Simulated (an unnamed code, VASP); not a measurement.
# Cross-check of Cs2CoAgF6 between VASP and the unnamed code, part 2 of 2

Aim: how closely do two programs agree when they are given the same cell, functional and k mesh? The cell is taken from a series of runs on this material, whose earlier steps may have relaxed, scaled, displaced or heated it; both programs get it as it stands.

VASP 6.6.1 and the unnamed code.

So far: Starting point; the unnamed code: G0W0 gap, PBE0 form with 75 % exact exchange.

In doubt: one-shot GW on d or f shells is unsure (step 2), so the values of those runs are not to be relied on.

### 3. VASP: G0W0 gap, PBE0 form with 75 % exact exchange

Level of this step: G0W0 on PBE0, no spin polarisation; plane waves and PAW (Cs_sv_GW, Co_sv_GW, Ag_sv_GW, F_GW) (VASP).

The same cell, functional and mesh now go to VASP, with its own data sets.

Lines of VASP's logs that name or quote its potential files are left out.

The run reads the wave functions of an earlier VASP run, which isn't shown here.

File INCAR:

```
SYSTEM = Cs2CoAgF6
PREC = Accurate
ENCUT = 520
ISMEAR = 0
SIGMA = 0.01
LREAL = .FALSE.
LHFCALC = .TRUE.
AEXX = 0.25
GGA = PE
LASPH = .TRUE.
NBANDS = 794
PRECFOCK = Fast
ALGO = EVGW0
NELMGW = 1
ENCUTGW = 150
NOMEGA = 64
NBANDSGW = 56
LWAVE = .FALSE.
LCHARG = .FALSE.
```

File POSCAR:

```
Cs2CoAgF6
1.0
    0.0000000000      4.4729692616      4.4729692616
    4.4729692616      0.0000000000      4.4729692616
    4.4729692616      4.4729692616      0.0000000000
Cs Co Ag F
2 1 1 6
Direct
    0.2500000000      0.2500000000      0.2500000000
    0.7500000000      0.7500000000      0.7500000000
    0.0000000000      0.0000000000      0.0000000000
    0.5000000000      0.5000000000      0.5000000000
    0.2127514160      0.2127514160      0.7872485840
    0.2127514160      0.7872485840      0.7872485840
    0.7872485840      0.7872485840      0.2127514160
    0.2127514160      0.7872485840      0.2127514160
    0.7872485840      0.2127514160      0.7872485840
    0.7872485840      0.2127514160      0.2127514160
```

File KPOINTS:

```
Automatic mesh
0
Gamma
2 2 2
0 0 0
```

The projector-augmented-wave data sets are Cs_sv_GW, Co_sv_GW, Ag_sv_GW and F_GW (PBE family, release 64).

Run with:

```bash
$ export OMP_NUM_THREADS=3
$ mpirun -np 1 vasp_std
```

Numbers of over 12 decimals in the logs are rounded to 6 here.

What it wrote:

```text
[banner, memory and clock lines left out]
running    1 mpi-ranks, on    1 nodes
 distrk:  each k-point on    1 cores,    1 groups
 distr:  one band on    1 cores,    1 groups
 Offloading initialized ...    1 GPUs detected
 POSCAR found type information on POSCAR CsCoAgF
 POSCAR found :  4 types and      10 ions
|                                                                             |
|           W    W    AA    RRRRR   N    N  II  N    N   GGGG   !!!           |
|           W    W   A  A   R    R  NN   N  II  NN   N  G    G  !!!           |
|           W    W  A    A  R    R  N N  N  II  N N  N  G       !!!           |
|           W WW W  AAAAAA  RRRRR   N  N N  II  N  N N  G  GGG   !            |
|           WW  WW  A    A  R   R   N   NN  II  N   NN  G    G                |
|           W    W  A    A  R    R  N    N  II  N    N   GGGG   !!!           |
|                                                                             |
|     The default for ENCUTGWSOFT is different in this version of VASP.       |
|     please manually set ENCUTGWSOFT =150 in the INCAR file.                 |
|                                                                             |

 LDA part: xc-table for (Slater+PW92), standard interpolation
 found WAVECAR, reading the header
 POSCAR, INCAR and KPOINTS ok, starting setup
 FFT: planning ... GRIDC
 FFT: planning ... GRID_SOFT
 FFT: planning ... GRID
 reading WAVECAR
 the WAVECAR file was read successfully
 initial charge from wavefunction

 The Fermi energy was updated, please check that it is located mid-gap
 values below the HOMO (VB) or above the LUMO (CB) will cause erroneous energies
 E-fermi :   1.1976

 calculate exact exchange contribution
 the WAVEDER file was read successfully
energies w=
    0.000    0.000    2.163    0.000    4.322    0.000    6.473    0.000
    8.611    0.000   10.735    0.000   12.840    0.000   14.924    0.000
   16.985    0.000   19.022    0.000   21.033    0.000   23.020    0.000
   24.981    0.000   26.917    0.000   28.829    0.000   30.719    0.000
   32.589    0.000   34.440    0.000   36.274    0.000   38.094    0.000
   39.903    0.000   41.704    0.000   43.499    0.000   45.292    0.000
   47.085    0.000   48.884    0.000   50.690    0.000   52.509    0.000
   54.343    0.000   56.198    0.000   58.079    0.000   59.989    0.000
   61.935    0.000   63.922    0.000   65.956    0.000   68.045    0.000
   70.195    0.000   72.415    0.000   74.714    0.000   77.103    0.000
   79.591    0.000   82.193    0.000   84.923    0.000   87.797    0.000
   90.834    0.000   94.055    0.000   97.487    0.000  101.158    0.000
  105.102    0.000  109.361    0.000  113.982    0.000  119.022    0.000
  124.553    0.000  130.658    0.000  137.443    0.000  145.038    0.000
  153.609    0.000  163.366    0.000  174.583    0.000  187.622    0.000
  202.973    0.000  221.315    0.000  243.613    0.000  271.292    0.000
 responsefunction array rank=     754
 LDA part: xc-table for (Slater+PW92), standard interpolation

 allocating  64 responsefunctions rank=   754
 shmem allocating  64 responsefunctions rank=   754
 response function shared by NCSHMEM nodes    1
 Doing            64  frequencies on each core in blocks of            64
NQ=   1    0.0000    0.0000    0.0000,
|.........|.........|.........|.........|.........|.........|.........|.........
 performed        839000 updates of chi_q(r,r)
 total number of BLAS operations       3530.99 Gflops
NQ=   2    0.5000    0.0000    0.0000,
|.........|.........|.........|.........|.........|.........|.........|.........
 performed       2123000 updates of chi_q(r,r)
 total number of BLAS operations       9372.39 Gflops
NQ=   3    0.5000    0.5000    0.0000,
|.........|.........|.........|.........|.........|.........|.........|.........
 performed       3318000 updates of chi_q(r,r)
 total number of BLAS operations      14609.30 Gflops
 resolving degeneracies of screened two electron integrals

 calculate QP shifts <psi_nk| G(iteration)W_0 |psi_nk>: iteration 1
 entering main loop
```

Parts of OUTCAR (step 3):

```text
ion  position               nearest neighbor table
   1  0.250  0.250  0.250-
   2  0.750  0.750  0.750-
   3  0.000  0.000  0.000-   5 1.90   6 1.90   7 1.90   8 1.90   9 1.90  10 1.90
   4  0.500  0.500  0.500-
   5  0.213  0.213  0.787-   3 1.90
   6  0.213  0.787  0.787-   3 1.90
   7  0.787  0.787  0.213-   3 1.90
   8  0.213  0.787  0.213-   3 1.90
   9  0.787  0.213  0.787-   3 1.90
  10  0.787  0.213  0.213-   3 1.90

  LATTYP: Found a face centered cubic cell.
 ALAT       =     8.9459385232

 Subroutine GETGRP returns: Found 48 space group operations
 (whereof 48 operations were pure point group operations)

The static configuration has the point symmetry O_h .

 Found      3 irreducible k-points:

   k-points           NKPTS =      3   k-points in BZ     NKDIM =      8   number of bands    NBANDS=    794

   dimension x,y,z NGX =    48 NGY =   48 NGZ =   48
   dimension x,y,z NGXF=    96 NGYF=   96 NGZF=   96

   ENCUT  =  520.0 eV  38.22 Ry    6.18 a.u.  11.76 11.76 11.76*2*pi/ulx,y,z

   NELECT =      96.0000    total number of electrons

  energy-cutoff  :      520.00
  volume of cell :      178.99
      direct lattice vectors                 reciprocal lattice vectors
     0.000000000  4.472969262  4.472969262    -0.111782570  0.111782570  0.111782570
     4.472969262  0.000000000  4.472969262     0.111782570 -0.111782570  0.111782570
     4.472969262  4.472969262  0.000000000     0.111782570  0.111782570 -0.111782570

 k-points in reciprocal lattice and weights: Automatic mesh
   0.00000000  0.00000000  0.00000000       0.125
   0.50000000  0.00000000  0.00000000       0.500
   0.50000000  0.50000000  0.00000000       0.375

 E-fermi :   1.1976

 QP shifts <psi_nk| G(iteration)W_0 |psi_nk>: iteration 1
 for sc-GW calculations column KS-energies equals QP-energies in previous step
 and V_xc(KS)=  KS-energies - (<T + V_ion + V_H > + <T+V_H+V_ion>^1  + <V_x>^1)
 k-point   1 :       0.0000    0.0000    0.0000
  band No.  KS-energies  QP-energies   sigma(KS)   V_xc(KS)     V^pw_x(r,r')   Z            occupation Imag(sigma)
    ...
     45      -1.7700      -2.5314     -27.5023     -26.5712     -30.9334       0.8177       2.0000       0.3322
     46      -1.4631      -1.4820     -29.1938     -29.1695     -35.2541       0.7790       2.0000       0.4671
     47      -1.4631      -1.4820     -29.1938     -29.1695     -35.2541       0.7790       2.0000       0.4671
     48      -1.4631      -1.4820     -29.1938     -29.1695     -35.2541       0.7790       2.0000       0.4671
     49       4.6376       5.9959     -24.2217     -26.0190     -18.6610       0.7557       0.0000      -0.4710
     50       4.6376       5.9959     -24.2217     -26.0190     -18.6610       0.7557       0.0000      -0.4710
     51       5.2557       5.8003      -9.1882      -9.8133      -5.7084       0.8711       0.0000      -0.2197
     52       8.7542       9.3180      -7.6348      -8.2765      -4.4487       0.8785       0.0000      -0.2184
    ...

 k-point   2 :       0.5000    0.0000    0.0000
  band No.  KS-energies  QP-energies   sigma(KS)   V_xc(KS)     V^pw_x(r,r')   Z            occupation Imag(sigma)
    ...
     45      -1.6353      -1.4922     -29.5137     -29.7002     -36.0970       0.7674       2.0000       0.5080
     46      -1.6353      -1.4922     -29.5137     -29.7002     -36.0970       0.7674       2.0000       0.5080
     47      -1.3829      -2.0774     -27.4763     -26.6324     -31.3039       0.8230       2.0000       0.3254
     48      -1.3829      -2.0774     -27.4763     -26.6324     -31.3039       0.8230       2.0000       0.3254
     49       4.3806       5.7178     -23.4182     -25.1797     -17.6947       0.7592       0.0000      -0.4586
     50       4.3806       5.7178     -23.4182     -25.1797     -17.6947       0.7592       0.0000      -0.4586
     51       6.1456       6.8024     -10.3515     -11.1131      -6.8943       0.8624       0.0000      -0.2394
     52       9.0424       9.5843      -8.2926      -8.9123      -4.9736       0.8745       0.0000      -0.2311
    ...

 k-point   3 :       0.5000    0.5000    0.0000
  band No.  KS-energies  QP-energies   sigma(KS)   V_xc(KS)     V^pw_x(r,r')   Z            occupation Imag(sigma)
    ...
     45      -1.7566      -2.5902     -27.4079     -26.3959     -31.1068       0.8238       2.0000       0.3473
     46      -1.6563      -1.4845     -29.8028     -30.0287     -36.5224       0.7605       2.0000       0.5189
     47      -1.6563      -1.4845     -29.8028     -30.0287     -36.5224       0.7605       2.0000       0.5189
     48      -1.6020      -1.6748     -29.3286     -29.2353     -35.3030       0.7807       2.0000       0.4714
     49       3.7780       4.9371     -19.9114     -21.3794     -14.4992       0.7896       0.0000      -0.3879
     50       4.6446       6.0000     -24.2709     -26.0731     -18.7008       0.7521       0.0000      -0.4724
     51       6.9375       7.8723     -14.3472     -15.4755     -10.2925       0.8285       0.0000      -0.3737
     52       8.7294       9.3171      -8.3113      -8.9825      -5.2996       0.8756       0.0000      -0.2145
    ...
```

This run has no spin polarisation, so a moment on Co, if there is one, isn't seen.

### 4. Differences

Known differences besides the potentials themselves: exact exchange at q = 0 is treated differently, which shows on coarse meshes; VASP keeps PBE cores, the unnamed code makes them for the functional; fixed occupations in the unnamed code, narrow Gaussian smearing in VASP; the cutoff is 420 eV in the unnamed code and 520 eV in VASP; the unnamed code integrates over frequency by contour deformation, VASP on a grid of NOMEGA points; the unnamed code's G0W0 levels solve the quasiparticle equation, VASP's are linearised. Total energies have different zeros and are not compared.

The two programs side by side:

```csv
quantity,unnamed code,VASP,difference
G0W0 gap on the mesh (eV),8.43,6.42,+2.01
Kohn-Sham gap under it (eV),11.95,5.16,+6.79
```

### 5. Summary of results

- difference in G0W0 gap on the mesh (G0W0 gap, PBE0 form with 75 % exact exchange): 2.0 eV

In words: The difference in G0W0 gap on the mesh is 2.0 eV (G0W0 gap, PBE0 form with 75 % exact exchange). What causes the difference of the G0W0 gap, PBE0 form with 75 % exact exchange pair stays open here. Such differences can come from data sets, numerical settings and the points named under the comparisons, not from the functional's error against experiment.

### Correction: the share of exact exchange, and the frequency grid

The two programs did not start from the same functional. The comparison was meant to have 75 % exact exchange, as the headings say and as the unnamed code was given, but the INCAR of VASP's run of step 3 has AEXX = 0.25. That is a valid input, so VASP had no reason to object, and the first comparison says nothing about the programs. The ground state, the empty bands and the GW step all have to be run again with the right share.

The frequency grid is coarse too. With NOMEGA = 64 and the range left to VASP, the grid reaches 271 eV, and near 10 eV its points lie 2.12 eV apart. A coarse grid also brings a wide broadening, because the default CSHIFT goes as OMEGAMAX/NOMEGA, and that shifts the quasiparticle levels.

The cure is more frequencies, with the end of the grid's dense part (OMEGAMAX) set by hand. CSHIFT is fixed as well, or the broadening would change with every grid. After a fresh ground state and empty bands, the GW step runs with these changes:

```diff
-AEXX = 0.25
+AEXX = 0.75
-NBANDS = 794
+NBANDS = 798
-NOMEGA = 64
+NOMEGA = 768
+MAXMEM = 1400
+OMEGAMAX = 30
+CSHIFT = 0.2
```

MAXMEM only caps each rank's memory. NBANDS is rounded up to a multiple of the ranks. Started by `mpirun -np 21 vasp_std`, it gives these band edges in OUTCAR:

```text
 k-point   2 :       0.5000    0.0000    0.0000
  band No.  KS-energies  QP-energies   sigma(KS)   V_xc(KS)     V^pw_x(r,r')   Z            occupation Imag(sigma)
    ...
     48      -5.1972      -2.9331     -28.5479     -31.1220     -31.6648       0.8796       2.0000       0.0049
    ...
 k-point   3 :       0.5000    0.5000    0.0000
  band No.  KS-energies  QP-energies   sigma(KS)   V_xc(KS)     V^pw_x(r,r')   Z            occupation Imag(sigma)
    ...
     49       6.8235       5.7399     -15.7173     -14.4782     -11.0526       0.8745       0.0000      -0.0297
```

All runs of the test:

| run | NOMEGA | OMEGAMAX (eV) | CSHIFT (eV) | spacing near 10 eV (eV) | gap (eV) |
| --- | --- | --- | --- | --- | --- |
| first run | 64 | default | default | 2.12 | 6.419 |
| with AEXX mended | 64 | default | default | 2.58 | 8.698 |
| test | 192 | 30 | 0.4 | 0.30 | 8.657 |
| test | 192 | 30 | 0.2 | 0.30 | 8.663 |
| test | 384 | 30 | 0.2 | 0.15 | 8.634 |
| rerun | 768 | 30 | 0.2 | 0.08 | 8.673 |

Doubling the grid from 384 to 768 points moves the gap by 39 meV. Halving the broadening from 0.4 to 0.2 eV moves it by 6 meV. So the frequency integration is still uncertain by about 0.05 eV. The first run was on 1 × NVIDIA H100 80GB HBM3 (shared with other runs) with 1 MPI rank × 3 threads of AMD EPYC 7R13 (Zen 3), shared host. The new runs used another build of VASP 6.6.1, on 21 MPI ranks of AMD EPYC (Zen 4) in a virtual machine, shared host.

The quasiparticle gap on this mesh is 8.67 eV, not 6.42 eV: the first set-up put it 2.25 eV (26 %) too low. The smallest direct gap goes from 6.42 to 8.99 eV. Convergence in the bands, the response cutoff and the k mesh is a separate matter, which this test doesn't settle.

Beside the unnamed code, whose run is unchanged:

| quantity (eV) | unnamed code | VASP, first | VASP, rerun | difference, first | difference, rerun |
| --- | --- | --- | --- | --- | --- |
| G0W0 gap | 8.43 | 6.42 | 8.67 | +2.01 | -0.24 |
| starting gap | 11.95 | 5.16 | 12.02 | +6.79 | -0.07 |

The two programs' G0W0 gaps were 2.01 eV apart, and now are 0.24 eV apart. Most of the first difference came from VASP's set-up.

[Lines on the potential files, build, host, timing and source positions are cut from VASP's logs without a mark.]

[Logs are printed without paths, hosts, clocks, repeated set-up lines and the standing remarks that a program may print on its own settings, such as how far it seeks lower states.]

[Hosts, paths, dates, database ids (printed as entryN), source tags and the programs' standing remarks are cut or masked in the printed files.]

[VASP runs that did not converge can be left out without a line of their own.]
